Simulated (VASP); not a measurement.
# CaSe (Pm-3m) in VASP: notebook, part 2 of 2

VASP 6.6.1.

## (3) Dielectric tensor, r2SCAN

The input, INCAR:

```
SYSTEM = CaSe
PREC = Accurate
ENCUT = 520
EDIFF = 1E-8
ISMEAR = 0
SIGMA = 0.01
LREAL = .FALSE.
LASPH = .TRUE.
NELM = 60
ALGO = Normal
ISIF = 2
LWAVE = .FALSE.
LCHARG = .FALSE.
METAGGA = R2SCAN
LMIXTAU = .TRUE.
LCALCEPS = .TRUE.
```

The input, KPOINTS:

```
regular mesh
0
G
  6 6 6
  0 0 0
```

The input, POSCAR:

```
CaSe
1.0
    3.6347849047      0.0000000000      0.0000000000
    0.0000000000      3.6347849047      0.0000000000
    0.0000000000      0.0000000000      3.6347849047
Ca Se
1 1
Direct
    0.0000000000      0.0000000000      0.0000000000
    0.5000000000      0.5000000000      0.5000000000
```

Potentials or basis: VASP PAW PBE potentials, release 64 (Ca_sv, Se).

The run is started by

```
> cat potpaw_PBE.64/Ca_sv/POTCAR potpaw_PBE.64/Se/POTCAR > POTCAR
> mpirun -np 1 vasp_std > vasp.out
```

OUTCAR:

```text
SYSTEM = CaSe
   PREC = Accurate
   ENCUT = 520
   EDIFF = 1E-8
   ISMEAR = 0
   LREAL = .FALSE.
   LASPH = .TRUE.
   NELM = 60
   ISIF = 2
   METAGGA = R2SCAN

 ion  position               nearest neighbor table
   1  0.000  0.000  0.000-
   2  0.500  0.500  0.500-

  LATTYP: Found a simple cubic cell.
 ALAT       =     3.6347849047

  Lattice vectors:

 A1 = (   3.6347849047,   0.0000000000,   0.0000000000)
 A2 = (   0.0000000000,   3.6347849047,   0.0000000000)
 A3 = (   0.0000000000,   0.0000000000,   3.6347849047)

Analysis of symmetry for initial positions (statically):
=====================================================================
 Subroutine PRICEL returns:
 Original cell was already a primitive cell.

 Routine SETGRP: Setting up the symmetry group for a
 simple cubic supercell.

 Subroutine GETGRP returns: Found 48 space group operations
 (whereof 48 operations were pure point group operations)
 out of a pool of 48 trial point group operations.

The static configuration has the point symmetry O_h .

Analysis of symmetry for dynamics (positions and initial velocities):
=====================================================================
 Subroutine PRICEL returns:
 Original cell was already a primitive cell.

 Routine SETGRP: Setting up the symmetry group for a
 simple cubic supercell.

 Subroutine GETGRP returns: Found 48 space group operations
 (whereof 48 operations were pure point group operations)
 out of a pool of 48 trial point group operations.

The dynamic configuration has the point symmetry O_h .

 Subroutine INISYM returns: Found 48 space group operations
 (whereof 48 operations are pure point group operations),
 and found     1 'primitive' translations

----------------------------------------------------------------------------------------

                                     Primitive cell

  volume of cell :      48.0215

  direct lattice vectors                    reciprocal lattice vectors
     3.634784905  0.000000000  0.000000000     0.275119443  0.000000000  0.000000000
     0.000000000  3.634784905  0.000000000     0.000000000  0.275119443  0.000000000
     0.000000000  0.000000000  3.634784905     0.000000000  0.000000000  0.275119443

  length of vectors
     3.634784905  3.634784905  3.634784905     0.275119443  0.275119443  0.275119443

  position of ions in fractional coordinates (direct lattice)
     0.000000000  0.000000000  0.000000000
     0.500000000  0.500000000  0.500000000

  ion indices of the primitive-cell ions
   primitive index   ion index
                 1           1
                 2           2

----------------------------------------------------------------------------------------

 KPOINTS: regular mesh

Automatic generation of k-mesh.
 Grid dimensions read from file:
 generate k-points for:    6    6    6

[... 80 lines left out ...]
  Fermi-wavevector in a.u.,A,eV,Ry     =   1.134931  2.144709 17.525233  1.288068
  Thomas-Fermi vector in A             =   2.271635
   LORBIT       =      0    0 simple, 1 ext, 2 COOP (PROOUT), +10 PAW based schemes
   METAGGA = R2SCAN    functional components
   LHFCALC =     F    Hartree Fock is set to
   AEXX    =    0.0000 exact exchange contribution
   IVDW    =     0    specifies the selected vdW correction
   LEPSILON=     F    determine dielectric tensor
   LRPA    =     F    only Hartree local field effects (RPA)
   LRPA       =     F
 non-spin polarized calculation
 Gauss-broadening in eV      SIGMA  =   0.01
  energy-cutoff  :      520.00
  volume of cell :       48.02
 maximum number of plane-waves:      1328
 NGX is ok and might be reduce to    28
   NGX = 13   NGY = 13   NGZ = 13

 Total electronic dipole moment: p[elc]=(    -0.00000    -0.00000    -0.00000 ) |e| Angst

 Total electronic dipole moment: p[elc]=(     0.01405     0.00000     0.00000 ) |e| Angst

 Total electronic dipole moment: p[elc]=(     0.00000     0.00000    -0.00000 ) |e| Angst

 number of electron      16.0000007 magnetization

 Free energy of the ion-electron system (eV)
  ---------------------------------------------------
  ext. energy  EPLUGINS =         0.00000000
  ---------------------------------------------------
  free energy    TOTEN  =       -25.22020436 eV

  energy without entropy =      -25.22020436  energy(sigma->0) =      -25.22020436

 E-fermi :   4.2008     XC(G=0): -10.0212

 val. band max:        4.0610000964   @ k =   0.5000   0.5000   0.0000
 cond. band min:   10000.0000000000   @ k =   0.0000   0.0000   0.0000
 fundamental gap:   9995.9389999036
 Fermi energy:         4.2007539330

 k-point     1 :       0.0000    0.0000    0.0000
  band No.  band energies     occupation
      1     -38.9402      2.00000
      2     -18.9973      2.00000
      3     -18.9973      2.00000
      4     -18.9973      2.00000
      5      -9.4205      2.00000
      6       3.1756      2.00000
      7       3.1756      2.00000
      8       3.1757      2.00000
      9   10000.0000      0.00000
     10   10000.0000      0.00000
     11   10000.0000      0.00000
     12   10000.0000      0.00000
[... 331 lines left out ...]
 k-point    24 :       0.0000    0.1667    0.1667
  band No.  band energies     occupation
      1     -38.9342      2.00000
      2     -19.0418      2.00000
      3     -19.0318      2.00000
      4     -18.9888      2.00000
      5      -9.0977      2.00000
      6       1.5526      2.00000
      7       2.0147      2.00000
      8       3.1668      2.00000
      9   10000.0000      0.00000
     10   10000.0000      0.00000
     11   10000.0000      0.00000
     12   10000.0000      0.00000

 [... further k-points ...]

------------------------ aborting loop because EDIFF is reached ----------------------------------------

            Ionic dipole moment: p[ion]=(   -10.90435   -10.90435   -10.90435 ) |e| Angst

 Total electronic dipole moment: p[elc]=(    -0.00000    -0.00000     0.01405 ) |e| Angst

 MACROSCOPIC STATIC DIELECTRIC TENSOR (including local field effects)
 ------------------------------------------------------
           6.294386     0.000000    -0.000000
           0.000000     6.294386    -0.000000
           0.000000     0.000000     6.294386
 ------------------------------------------------------

 PIEZOELECTRIC TENSOR (including local field effects) (e Angst)
          XX          YY          ZZ          XY          YZ          ZX
  --------------------------------------------------------------------------------
  x     0.00000     0.00000     0.00000     0.00000     0.00000     0.00000
  y     0.00000     0.00000     0.00000     0.00000     0.00000     0.00000
  z     0.00000     0.00000     0.00000     0.00000     0.00000     0.00000

 PIEZOELECTRIC TENSOR (including local field effects) (C/m^2)
          XX          YY          ZZ          XY          YZ          ZX
  --------------------------------------------------------------------------------
  x     0.00000     0.00000     0.00000     0.00000     0.00000     0.00000
  y     0.00000     0.00000     0.00000     0.00000     0.00000     0.00000
  z     0.00000     0.00000     0.00000     0.00000     0.00000     0.00000

 BORN EFFECTIVE CHARGES (including local field effects) (in |e|, cummulative output)
 ---------------------------------------------------------------------------------
 ion    1
    1     2.72129    -0.00000    -0.00000
    2     0.00000     2.72129     0.00000
    3    -0.00000    -0.00000     2.72129
 ion    2
    1    -2.72129     0.00000     0.00000
    2    -0.00000    -2.72129    -0.00000
    3     0.00000     0.00000    -2.72129

  FORCE on cell =-STRESS in cart. coord.  units (eV):
  Direction    XX          YY          ZZ          XY          YZ          ZX
  --------------------------------------------------------------------------------------
  -------------------------------------------------------------------------------------
  Total        0.0628362      0.0628362      0.0628362      0.0000000      0.0000000     -0.0000000
  in kB        2.0964491      2.0964491      2.0964491      0.0000000      0.0000000     -0.0000000
  external PRESSURE =       2.0964491 kB  Pullay stress =       0.0000000 kB

 VOLUME and BASIS-vectors are now :
 -----------------------------------------------------------------------------
  energy-cutoff  :      520.00
  volume of cell :       48.02
      direct lattice vectors                 reciprocal lattice vectors
     3.634784905  0.000000000  0.000000000     0.275119443  0.000000000  0.000000000
     0.000000000  3.634784905  0.000000000     0.000000000  0.275119443  0.000000000
     0.000000000  0.000000000  3.634784905     0.000000000  0.000000000  0.275119443

 POSITION                                       TOTAL-FORCE (eV/Angst)
 -----------------------------------------------------------------------------------
      0.00000      0.00000      0.00000         0.000000      0.000000      0.000000
      1.81739      1.81739      1.81739         0.000000      0.000000      0.000000
 -----------------------------------------------------------------------------------
    total drift:                                0.000000      0.000000      0.000000

  FREE ENERGIE OF THE ION-ELECTRON SYSTEM (eV)
  ---------------------------------------------------
  free  energy   TOTEN  =       -25.2202043630 eV

  energy  without entropy=      -25.2202043630  energy(sigma->0) =      -25.22020436
```

OSZICAR:

```text
N       E                     dE             d eps       ncg     rms          rms(c)
DAV:   1     0.970334559640E+02    0.97033E+02   -0.79232E+03   480   0.129E+03
DAV:   2    -0.218656875534E+02   -0.11890E+03   -0.11391E+03   524   0.299E+02
[... 13 lines left out ...]
DMP:  16    -0.252202042830E+02   -0.41089E-07   -0.31367E-07   480   0.313E-07   0.906E-07
DMP:  17    -0.252202043115E+02   -0.28515E-07   -0.21918E-07   480   0.218E-07   0.635E-07
DMP:  18    -0.252202043313E+02   -0.19733E-07   -0.15473E-07   480   0.153E-07   0.450E-07
DMP:  19    -0.252202043456E+02   -0.14322E-07   -0.11037E-07   480   0.109E-07   0.321E-07
DMP:  20    -0.252202043558E+02   -0.10159E-07   -0.79666E-08   480   0.789E-08   0.231E-07
DMP:  21    -0.252202043630E+02   -0.72198E-08   -0.57984E-08   480   0.575E-08   0.168E-07
   1 F= -.25220204E+02 E0= -.25220204E+02  d E =-.101904E-88
```

stdout:

```text
POSCAR found type information on POSCAR CaSe
 POSCAR found :  2 types and       2 ions
 scaLAPACK will be used
 -----------------------------------------------------------------------------
|                                                                             |
[... 110 lines left out ...]
 p_tot=( -0.109E+02 -0.109E+02 -0.109E+02 )
dp_tot=( -0.156E-06  0.124E-01 -0.355E-08 )  diag[e(oo)]=(    ---    5.67845    ---   )
 p_tot=( -0.109E+02 -0.109E+02 -0.109E+02 )
dp_tot=( -0.146E-06  0.125E-01 -0.214E-08 )  diag[e(oo)]=(    ---    5.72714    ---   )
 p_tot=( -0.109E+02 -0.109E+02 -0.109E+02 )
dp_tot=( -0.145E-06  0.127E-01 -0.205E-08 )  diag[e(oo)]=(    ---    5.79599    ---   )
 p_tot=( -0.109E+02 -0.109E+02 -0.109E+02 )
dp_tot=( -0.149E-06  0.130E-01 -0.258E-08 )  diag
```

Wall time 64 min (1 thread of Oxide Virtual Turin-like, shared host); peak memory 0.23 GiB.

What came out:

```yaml
Band_gap_on_the_k_mesh: 1.24 eV
Electronic_dielectric_tensor_diagonal: 6.29
Born_charges_mean_of_the_diagonal: Ca +2.72; Se -2.72 e
```

Levels at points of the mesh, in eV from the valence-band top:
```
           k point  band 6  band 7  band 8  band 9  band 10  band 11
(0.00, 0.00, 0.00)   -0.89   -0.89   -0.89    1.52     1.52     2.90
(0.50, 0.00, 0.00)   -4.95   -1.04   -1.04    2.49     5.14     5.28
(0.50, 0.50, 0.00)   -3.64   -3.64    0.00    1.24     3.48     3.62
(0.50, 0.50, 0.50)   -3.77   -3.77   -3.77    4.39     4.39     4.39
```

Electronic dielectric tensor:
```
6.29 0.00 0.00
0.00 6.29 0.00
0.00 0.00 6.29
```

Born effective charge tensors (e):
atom 1, Ca
```
2.72 0.00 0.00
0.00 2.72 0.00
0.00 0.00 2.72
```
atom 2, Se
```
-2.72  0.00  0.00
 0.00 -2.72  0.00
 0.00  0.00 -2.72
```

Dipole moments of the cell (e·Å, modulo the quantum; the electronic one includes what the last applied field induces): ionic -10.904, -10.904, -10.904; electronic 0.000, 0.000, 0.014

Caveat: the structure was generated, so it needn't be the stable form of CaSe; the PAW data sets were made with another functional, which shifts forces and pressure a little.

Where the log of VASP gives a gap of about 10000 eV, its empty bands hold a placeholder energy. The results here don't use that gap.

Checking the settings:

The output of one of the VASP runs behind these results (CaSe, r2SCAN, 6×6×6 mesh) holds a warning:

```
One or more components of EFIELD_PEAD are too large for comfort. In
all probability, you are too near to the onset of Zener tunneling.
Possible SOLUTIONS:
) Choose a smaller electric field.
) Use a less dense grid of k-points.
```

The finite field is too strong for this gap and k mesh. Near the onset of Zener tunnelling the polarised state is no longer stable, and the response needn't be linear. A weaker field also needs a tight EDIFF, as the signal shrinks with it.

The run was repeated with this line in the INCAR, and nothing else changed:

```
EFIELD_PEAD = 0.002 0.002 0.002
```

The warning no longer appears.

|  | first run | second run |
| --- | --- | --- |
| electronic dielectric constant, mean of the diagonal | 6.29 | 6.18 |
| largest Born charge in size, mean of the diagonal (e) | 2.72 | 2.65 |

With the change the largest Born charge falls by 0.07 e and the dielectric constant falls by 0.11 (1.7 %). The weaker field's signal is nearer the noise of the electronic convergence, so the difference is a guide to the uncertainty rather than a correction.

Both runs used VASP 6.6.1, the later one in a build with local bug fixes that don't change this comparison. The second took 7.9 min on one core of an Intel Xeon 6975P-C, on a shared host.
